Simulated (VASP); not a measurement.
# Native point defects of InSe, part 2 of 12

Aim: formation energies of the vacancies and antisites of InSe, in the two limits of its composition. The start is a cell from a database of measured crystal structures.

VASP 6.6.1, plane waves and PAW; the level of theory is named at each step.

So far. Step 2 (The host at zero pressure): The run ended after 12 ionic steps, 1.932 eV below its first step, once forces and stress met EDIFFG = -0.02. The relaxed cell has a = 4.029, c = 17.014 Å (conventional setting).

The database entry behind the starting cell differs from later determinations by our own check (c about 1.7 % long), so it need not match the best structure at ambient conditions.

### Step 3. The host's dielectric tensor, for the charge correction

Level of this step: PBEsol; plane waves and PAW (In, Se) (VASP).

Charged cells interact with their images through the host's screening, so the correction needs its dielectric constant.

INCAR

```
SYSTEM = InSe
PREC = Accurate
ENCUT = 300
EDIFF = 1E-08
NELM = 120
ISMEAR = 0
SIGMA = 0.05
LREAL = .FALSE.
ALGO = Normal
GGA = PS
NBANDS = 26
LWAVE = .FALSE.
LCHARG = .FALSE.
KPAR = 8
LEPSILON = .TRUE.
IBRION = 8
NSW = 1
```

POSCAR

```
InSe
1.0
    4.0286037984      0.0000000000      0.0000000000
   -2.0143018992      3.4888732312      0.0000000000
    0.0000000000      0.0000000000     17.0140360012
In Se
4 4
Direct
    0.6666666667      0.3333333333      0.8314070554
    0.3333333333      0.6666666667      0.3314070554
    0.6666666667      0.3333333333      0.6685929446
    0.3333333333      0.6666666667      0.1685929446
    0.6666666667      0.3333333333      0.4070062334
    0.3333333333      0.6666666667      0.9070062334
    0.6666666667      0.3333333333      0.0929937666
    0.3333333333      0.6666666667      0.5929937666
```

KPOINTS

```
Automatic mesh
0
Gamma
7 7 2
0 0 0
```

Potentials, in the order of the species: In and Se (PBE family, release 64).

The run is started by

```
mpirun -np 8 vasp_std
```

The log of the run:

```text
[banner, memory and clock lines left out]
running    8 mpi-ranks, on    1 nodes
 distrk:  each k-point on    1 cores,    8 groups
 distr:  one band on    1 cores,    1 groups

 POSCAR found type information on POSCAR InSe
 POSCAR found :  2 types and       8 ions
|                                                                             |
|           W    W    AA    RRRRR   N    N  II  N    N   GGGG   !!!           |
|           W    W   A  A   R    R  NN   N  II  NN   N  G    G  !!!           |
|           W    W  A    A  R    R  N N  N  II  N N  N  G       !!!           |
|           W WW W  AAAAAA  RRRRR   N  N N  II  N  N N  G  GGG   !            |
|           WW  WW  A    A  R   R   N   NN  II  N   NN  G    G                |
|           W    W  A    A  R    R  N    N  II  N    N   GGGG   !!!           |
|                                                                             |
|     For optimal performance we recommend to set                             |
|       NCORE = 2 up to number-of-cores-per-socket                            |
|     NCORE specifies how many cores store one orbital (NPAR=cpu/NCORE).      |
|     This setting can greatly improve the performance of VASP for DFT.       |
|     The default, NCORE=1 might be grossly inefficient on modern             |
|     multi-core architectures or massively parallel machines. Do your [...]  |
|     Unfortunately you need to use the default for GW and RPA                |
|     calculations (for HF NCORE is supported but not extensively tested      |
|     yet).                                                                   |
|                                                                             |

 [... a notice as in an earlier step ...]

 LDA part: xc-table for (Slater+PW92), standard interpolation
 POSCAR, INCAR and KPOINTS ok, starting setup
 FFT: planning ... GRIDC
 FFT: planning ... GRID_SOFT
 FFT: planning ... GRID
 WAVECAR not read
 entering main loop
       N       E                     dE             d eps       ncg     rms          rms(c)
DAV:   1     0.140072750896E+03    0.14007E+03   -0.95073E+03   832   0.709E+02
DAV:   2    -0.176587086898E+02   -0.15773E+03   -0.15204E+03  1098   0.148E+02
DAV:   3    -0.318627433701E+02   -0.14204E+02   -0.14118E+02  1062   0.491E+01
DAV:   4    -0.320791664165E+02   -0.21642E+00   -0.21595E+00  1042   0.688E+00
DAV:   5    -0.320828771568E+02   -0.37107E-02   -0.37072E-02  1108   0.825E-01    0.936E+00
DAV:   6    -0.312604686825E+02    0.82241E+00   -0.12314E+00   952   0.416E+00    0.575E+00
DAV:   7    -0.311217878132E+02    0.13868E+00   -0.68706E-01   922   0.278E+00    0.109E+00
DAV:   8    -0.311064087561E+02    0.15379E-01   -0.55456E-02  1040   0.992E-01    0.569E-01
DAV:   9    -0.311060967353E+02    0.31202E-03   -0.99741E-03   912   0.428E-01    0.155E-01
DAV:  10    -0.311061451127E+02   -0.48377E-04   -0.37826E-04  1136   0.848E-02    0.845E-02
DAV:  11    -0.311062147616E+02   -0.69649E-04   -0.19600E-04   930   0.620E-02    0.237E-02
DAV:  12    -0.311062167149E+02   -0.19533E-05   -0.63617E-06  1156   0.102E-02    0.101E-02
DAV:  13    -0.311062188466E+02   -0.21317E-05   -0.33690E-06   970   0.779E-03    0.306E-03
DAV:  14    -0.311062188113E+02    0.35315E-07   -0.26765E-07  1072   0.250E-03    0.845E-04
DAV:  15    -0.311062188383E+02   -0.26997E-07   -0.18298E-07   904   0.177E-03    0.780E-04
DAV:  16    -0.311062189078E+02   -0.69470E-07   -0.44053E-09   812   0.305E-04    0.118E-04
DAV:  17    -0.311062188971E+02    0.10642E-07   -0.11262E-09   526   0.148E-04    0.486E-05
DAV:  18    -0.311062188963E+02    0.86447E-09   -0.42075E-10   494   0.864E-05
   1 F= -.31106219E+02 E0= -.31106219E+02  d E =-.100001E-09
 Linear response reoptimize wavefunctions to high precision
DAV:   1    -0.311062188973E+02   -0.10373E-08   -0.95009E-11   488   0.427E-05
DAV:   2    -0.311062188973E+02   -0.29559E-11   -0.60680E-13   488   0.161E-05
 Linear response G [H, r] |phi>, progress :
  Direction:   1
       N       E                     dE             d eps       ncg     rms
 LRF_COMMUTATOR internal error: the vector H(1)-e(1) S(1) |phi(0)> is not orthog
 onal to |phi(0)> (1.010290001868600E-004,-1.420521686390508E-014)
 LRF_COMMUTATOR internal error: the vector H(1)-e(1) S(1) |phi(0)> is not orthog
 onal to |phi(0)> (-1.010290052478914E-004,-6.587287139370179E-015)
 LRF_COMMUTATOR internal error: the vector H(1)-e(1) S(1) |phi(0)> is not orthog
 onal to |phi(0)> (-1.056540639238027E-004,-6.062966968756189E-014)
 LRF_COMMUTATOR internal error: the vector H(1)-e(1) S(1) |phi(0)> is not orthog
 onal to |phi(0)> (1.056540249200295E-004,3.374470841643884E-015)
RMM:   1    -0.185004591694E+03   -0.18500E+03    0.17609E+02  2079   0.818E+01
 LRF_COMMUTATOR internal error: the vector H(1)-e(1) S(1) |phi(0)> is not orthog
 onal to |phi(0)> (-1.056860254365157E-004,-4.668943183461227E-014)
 LRF_COMMUTATOR internal error: the vector H(1)-e(1) S(1) |phi(0)> is not orthog
 onal to |phi(0)> (1.056859864553630E-004,-5.306085432144059E-016)
 LRF_COMMUTATOR internal error: the vector H(1)-e(1) S(1) |phi(0)> is not orthog
 onal to |phi(0)> (-1.010303494599352E-004,-1.488360216322926E-014)
 LRF_COMMUTATOR internal error: the vector H(1)-e(1) S(1) |phi(0)> is not orthog
 onal to |phi(0)> (1.010303442589323E-004,-3.122274574302031E-014)
RMM:   2    -0.148691899924E+03    0.36313E+02   -0.34120E+01  1388   0.227E+01
 LRF_COMMUTATOR internal error: the vector H(1)-e(1) S(1) |phi(0)> is not orthog
 onal to |phi(0)> (-1.056860253797436E-004,-4.388156504830931E-014)
 LRF_COMMUTATOR internal error: the vector H(1)-e(1) S(1) |phi(0)> is not orthog
 onal to |phi(0)> (1.056859864928747E-004,-7.915326380447674E-015)
 LRF_COMMUTATOR internal error: the vector H(1)-e(1) S(1) |phi(0)> is not orthog
 onal to |phi(0)> (-1.010303493695734E-004,-3.961349477610288E-015)
 LRF_COMMUTATOR internal error: the vector H(1)-e(1) S(1) |phi(0)> is not orthog
 onal to |phi(0)> (1.010303441930302E-004,-2.901379223679834E-014)
RMM:   3    -0.149080712364E+03   -0.38881E+00   -0.10818E+00  1450   0.387E+00
RMM:   4    -0.149100074629E+03   -0.19362E-01   -0.31869E-02  1560   0.660E-01
RMM:   5    -0.149100630144E+03   -0.55551E-03   -0.18167E-03  1536   0.133E-01
RMM:   6    -0.149100666454E+03   -0.36310E-04   -0.28151E-04  1585   0.296E-02
RMM:   7    -0.149100668043E+03   -0.15886E-05   -0.20892E-04  1585   0.110E-02
RMM:   8    -0.149100670207E+03   -0.21637E-05   -0.24432E-04  1604   0.751E-03
RMM:   9    -0.149100671745E+03   -0.15379E-05   -0.18905E-04  1577   0.696E-03
RMM:  10    -0.149100672202E+03   -0.45722E-06   -0.58092E-04  1471   0.687E-03
[...]
Linear response to external field, progress :
  Direction:   3
       N       E                     dE             d eps       ncg     rms          rms(c)
RMM:   1    -0.776682042325E+01   -0.77668E+01   -0.48866E+01  1609   0.581E+00
RMM:   2    -0.161661448821E+02   -0.83993E+01   -0.27052E-01  1385   0.131E+00    0.631E+00
RMM:   3    -0.142095684832E+02    0.19566E+01   -0.25814E+00  1348   0.468E+00    0.225E+00
RMM:   4    -0.141498011786E+02    0.59767E-01   -0.33868E-01  1436   0.156E+00    0.106E+00
RMM:   5    -0.142509348379E+02   -0.10113E+00   -0.98232E-02  1443   0.111E+00    0.349E-01
RMM:   6    -0.142740080198E+02   -0.23073E-01   -0.62863E-03  1439   0.241E-01    0.237E-01
RMM:   7    -0.143042653313E+02   -0.30257E-01   -0.34553E-03  1402   0.262E-01    0.495E-02
RMM:   8    -0.143035483511E+02    0.71698E-03    0.15180E-04  1483   0.347E-02    0.306E-02
RMM:   9    -0.143053514894E+02   -0.18031E-02    0.32369E-04  1393   0.321E-02    0.636E-03
RMM:  10    -0.143054233788E+02   -0.71889E-04    0.53055E-04  1511   0.821E-03    0.418E-03
RMM:  11    -0.143054782400E+02   -0.54861E-04    0.32802E-04  1399   0.441E-03    0.849E-04
RMM:  12    -0.143054816705E+02   -0.34306E-05    0.24259E-04  1553   0.140E-03    0.414E-04
RMM:  13    -0.143054904931E+02   -0.88226E-05    0.11711E-04  1552   0.978E-04    0.120E-04
RMM:  14    -0.143054884486E+02    0.20445E-05    0.42823E-05  1371   0.785E-04    0.726E-05
RMM:  15    -0.143054814581E+02    0.69905E-05    0.12294E-04  1342   0.777E-04    0.163E-05
RMM:  16    -0.143054892159E+02   -0.77578E-05    0.35645E-05  1164   0.765E-04    0.498E-06
 change of polarisation eV/A/(eV/A) component  3 :     0.000    -0.000    27.773
 dielectric tensor                  component  3 :     0.000    -0.000    22.016
 Linear response DOF=           4
 Linear response progress:
  Degree of freedom:   1/  4
       N       E                     dE             d eps       ncg     rms          rms(c)
RMM:   1    -0.719604178012E-02   -0.71960E-02   -0.63774E-03  4902   0.450E-01
RMM:   2    -0.670782128212E-02    0.48822E-03   -0.73663E-04  4532   0.103E-01    0.616E-02
RMM:   3    -0.660984193902E-02    0.97979E-04   -0.57546E-05  4595   0.184E-02    0.358E-02
RMM:   4    -0.651458962357E-02    0.95252E-04   -0.50755E-05  4399   0.182E-02    0.376E-03
RMM:   5    -0.650992430929E-02    0.46653E-05    0.14700E-06  4717   0.313E-03    0.147E-03
RMM:   6    -0.650952236553E-02    0.40194E-06    0.17428E-06  4681   0.916E-04    0.180E-04
RMM:   7    -0.650971738690E-02   -0.19502E-06    0.50681E-07  4823   0.149E-04    0.946E-05
RMM:   8    -0.650966389364E-02    0.53493E-07    0.14440E-07  4622   0.131E-04    0.230E-05
RMM:   9    -0.650964793794E-02    0.15956E-07    0.66696E-08  5029   0.406E-05    0.968E-06
RMM:  10    -0.650965759033E-02   -0.96524E-08   -0.56276E-10  4752   0.362E-05    0.291E-06
 first order change of Fermi-energy   0.48098E-05
 force on displaced ion       1 direction 1 :  -5.290  -0.001  -0.000
 Born effective charge ion    1 direction 1 :   2.423   0.000  -0.000
 Linear response progress:
  Degree of freedom:   2/  4
       N       E                     dE             d eps       ncg     rms          rms(c)
RMM:   1    -0.155757322995E-01   -0.15576E-01   -0.83254E-03  1940   0.481E-01
RMM:   2    -0.137259751525E-01    0.18498E-02   -0.14302E-03  1367   0.132E-01    0.847E-02
RMM:   3    -0.133958798877E-01    0.33010E-03   -0.40926E-04  1472   0.351E-02    0.549E-02
RMM:   4    -0.131430430421E-01    0.25284E-03   -0.17844E-04  1457   0.368E-02    0.188E-02
RMM:   5    -0.130920471020E-01    0.50996E-04   -0.81489E-05  1491   0.161E-02    0.813E-03
RMM:   6    -0.130915054300E-01    0.54167E-06   -0.63914E-05  1478   0.439E-03    0.221E-03
RMM:   7    -0.130898877042E-01    0.16177E-05   -0.28290E-05  1516   0.126E-03    0.853E-04
RMM:   8    -0.130895154719E-01    0.37223E-06   -0.15414E-05  1421   0.782E-04    0.171E-04
RMM:   9    -0.130883374743E-01    0.11780E-05   -0.44601E-06  1546   0.144E-04    0.890E-05
RMM:  10    -0.130882177726E-01    0.11970E-06   -0.33811E-06  1428   0.140E-04    0.240E-05
RMM:  11    -0.130881384119E-01    0.79361E-07   -0.24964E-06  1583   0.546E-05    0.901E-06
RMM:  12    -0.130881343517E-01    0.40602E-08   -0.24193E-06  1546   0.426E-05    0.380E-06
RMM:  13    -0.130881057154E-01    0.28636E-07   -0.22096E-06  1631   0.388E-05    0.188E-06
RMM:  14    -0.130880997142E-01    0.60012E-08   -0.23263E-06  1564   0.368E-05    0.450E-07
RMM:  15    -0.130880889592E-01    0.10755E-07   -0.21932E-06  1440   0.364E-05    0.135E-07
RMM:  16    -0.130880681220E-01    0.20837E-07   -0.20323E-06  1329   0.363E-05    0.971E-08
 first order change of Fermi-energy   0.28287E+00
 force on displaced ion       1 direction 3 :   0.000  -0.000 -11.638
 Born effective charge ion    1 direction 3 :   0.000  -0.000   1.081
 Linear response progress:
  Degree of freedom:   3/  4
       N       E                     dE             d eps       ncg     rms          rms(c)
RMM:   1    -0.797980447239E-01   -0.79798E-01    0.90911E-02  5585   0.125E+00
RMM:   2    -0.799835551885E-01   -0.18551E-03   -0.25762E-03  4335   0.200E-01    0.817E-02
RMM:   3    -0.801372237552E-01   -0.15367E-03   -0.13637E-04  4665   0.389E-02    0.462E-02
RMM:   4    -0.803529621943E-01   -0.21574E-03   -0.53693E-05  4562   0.271E-02    0.595E-03
RMM:   5    -0.803415058487E-01    0.11456E-04   -0.16877E-06  4767   0.488E-03    0.255E-03
RMM:   6    -0.803356633377E-01    0.58425E-05   -0.37668E-07  4628   0.117E-03    0.831E-04
RMM:   7    -0.803414839104E-01   -0.58206E-05    0.57242E-08  4298   0.763E-04    0.325E-04
RMM:   8    -0.803414573389E-01    0.26572E-07    0.10376E-07  4877   0.282E-04    0.472E-05
RMM:   9    -0.803410620089E-01    0.39533E-06    0.14231E-07  4646   0.163E-04    0.229E-05
RMM:  10    -0.803413424567E-01   -0.28045E-06   -0.33767E-08  4737   0.127E-04    0.685E-06
RMM:  11    -0.803413430047E-01   -0.54804E-09    0.10453E-07  5218   0.110E-04    0.165E-06
RMM:  12    -0.803413502951E-01   -0.72904E-08    0.29570E-08  5286   0.105E-04    0.574E-07
 first order change of Fermi-energy  -0.42684E-04
 force on displaced ion       5 direction 1 :  -5.468  -0.001  -0.000
 Born effective charge ion    5 direction 1 :  -2.491   0.000  -0.000
 Linear response progress:
  Degree of freedom:   4/  4
       N       E                     dE             d eps       ncg     rms          rms(c)
RMM:   1    -0.108293612679E+00   -0.10829E+00    0.87202E-02  1720   0.123E+00
RMM:   2    -0.106730140418E+00    0.15635E-02   -0.22153E-03  1318   0.194E-01    0.872E-02
RMM:   3    -0.106566024977E+00    0.16412E-03   -0.17617E-04  1441   0.425E-02    0.504E-02
RMM:   4    -0.106520106700E+00    0.45918E-04   -0.17118E-04  1464   0.272E-02    0.215E-02
RMM:   5    -0.106502688686E+00    0.17418E-04   -0.56713E-05  1500   0.144E-02    0.786E-03
RMM:   6    -0.106492724513E+00    0.99642E-05   -0.67402E-07  1443   0.386E-03    0.286E-03
RMM:   7    -0.106494199880E+00   -0.14754E-05   -0.16632E-06  1493   0.157E-03    0.682E-04
RMM:   8    -0.106495667130E+00   -0.14672E-05   -0.19332E-06  1478   0.550E-04    0.248E-04
RMM:   9    -0.106496436835E+00   -0.76971E-06   -0.12907E-06  1494   0.256E-04    0.799E-05
RMM:  10    -0.106496722741E+00   -0.28591E-06   -0.81867E-07  1484   0.177E-04    0.364E-05
RMM:  11    -0.106496719720E+00    0.30209E-08   -0.52097E-07  1598   0.101E-04    0.117E-05
RMM:  12    -0.106496781835E+00   -0.62115E-07   -0.53667E-07  1579   0.921E-05    0.347E-06
RMM:  13    -0.106496783034E+00   -0.11989E-08   -0.63025E-07  1688   0.869E-05    0.143E-06
RMM:  14    -0.106496772230E+00    0.10803E-07   -0.51721E-07  1632   0.855E-05    0.603E-07
RMM:  15    -0.106496766923E+00    0.53070E-08   -0.45496E-07  1519   0.852E-05    0.179E-07
RMM:  16    -0.106496770246E+00   -0.33230E-08   -0.45983E-07  1455   0.852E-05    0.792E-08
 first order change of Fermi-energy  -0.14559E+00
 force on displaced ion       5 direction 3 :  -0.000  -0.000  -6.900
 Born effective charge ion    5 direction 3 :   0.000  -0.000  -1.192
 Born effective charges drift removed
 Linear response finished
```

It took 4.9 min on 8 MPI ranks of AMD EPYC 7R43, shared host; peak memory 4 GiB; 39 min of CPU time.

### Going back: too coarse a k mesh for the dielectric tensor

The dielectric tensor of the dielectric run in step 3 comes from a 7×7×2 mesh. It converges far more slowly with the k mesh than the energy does, because the transitions with the least energy weigh most and often lie in a small part of the zone. VASP doesn't warn of that, so only denser meshes can show it.

The rerun has a denser mesh (without the modes, to save time). Changes to INCAR:

```diff
-KPAR = 8
-IBRION = 8
-NSW = 1
```

KPOINTS:

```
Automatic mesh
0
Gamma
42 42 12
0 0 0
```

VASP rounds the bands to 32 for these ranks. Before and after:

| run | k mesh | ε∞ zz | wall time |
| --- | --- | --- | --- |
| first run | 7×7×2 | 22.016 | 4.9 min |
| the same again | 7×7×2 | 22.016 | 80 s (on 32 ranks) |
| test | 11×11×3 | 11.717 | 69 s (on 32 ranks) |
| test | 14×14×4 | 9.799 | 2.3 min (on 32 ranks) |
| test | 21×21×6 | 8.812 | 5.9 min (on 32 ranks) |
| test | 28×28×8 | 8.619 | 12 min (on 32 ranks) |
| rerun | 42×42×12 | 8.546 | 80 min |

The last two rows agree within 0.073 in ε∞, so these results are converged in this setting to about that. The first run was on 8 MPI ranks of AMD EPYC 7R43 (Zen 3), shared host. The new runs used another build of VASP 6.6.1, and the rerun was on 8 MPI ranks of AMD EPYC (Zen 5) in a virtual machine, shared host.

ε∞ zz goes from 22.016 to 8.546 (-61.2 %). The new values replace the first ones. The other numbers above are still those of the first settings.

[end of part 2 of 12]

[Lines on the potential files, build, host, timing and source positions are cut from VASP's logs without a mark.]

[Logs are printed without paths, hosts, clocks, repeated set-up lines and the standing remarks that a program may print on its own settings, such as how far it seeks lower states.]

[Hosts, paths, dates, database ids (printed as entryN), source tags and the programs' standing remarks are cut or masked in the printed files.]

[In band tables of VASP the shares of atoms and orbitals are scaled to a sum of 1 inside the atoms' spheres.]

[Runs that stopped without an error message from VASP are left out.]
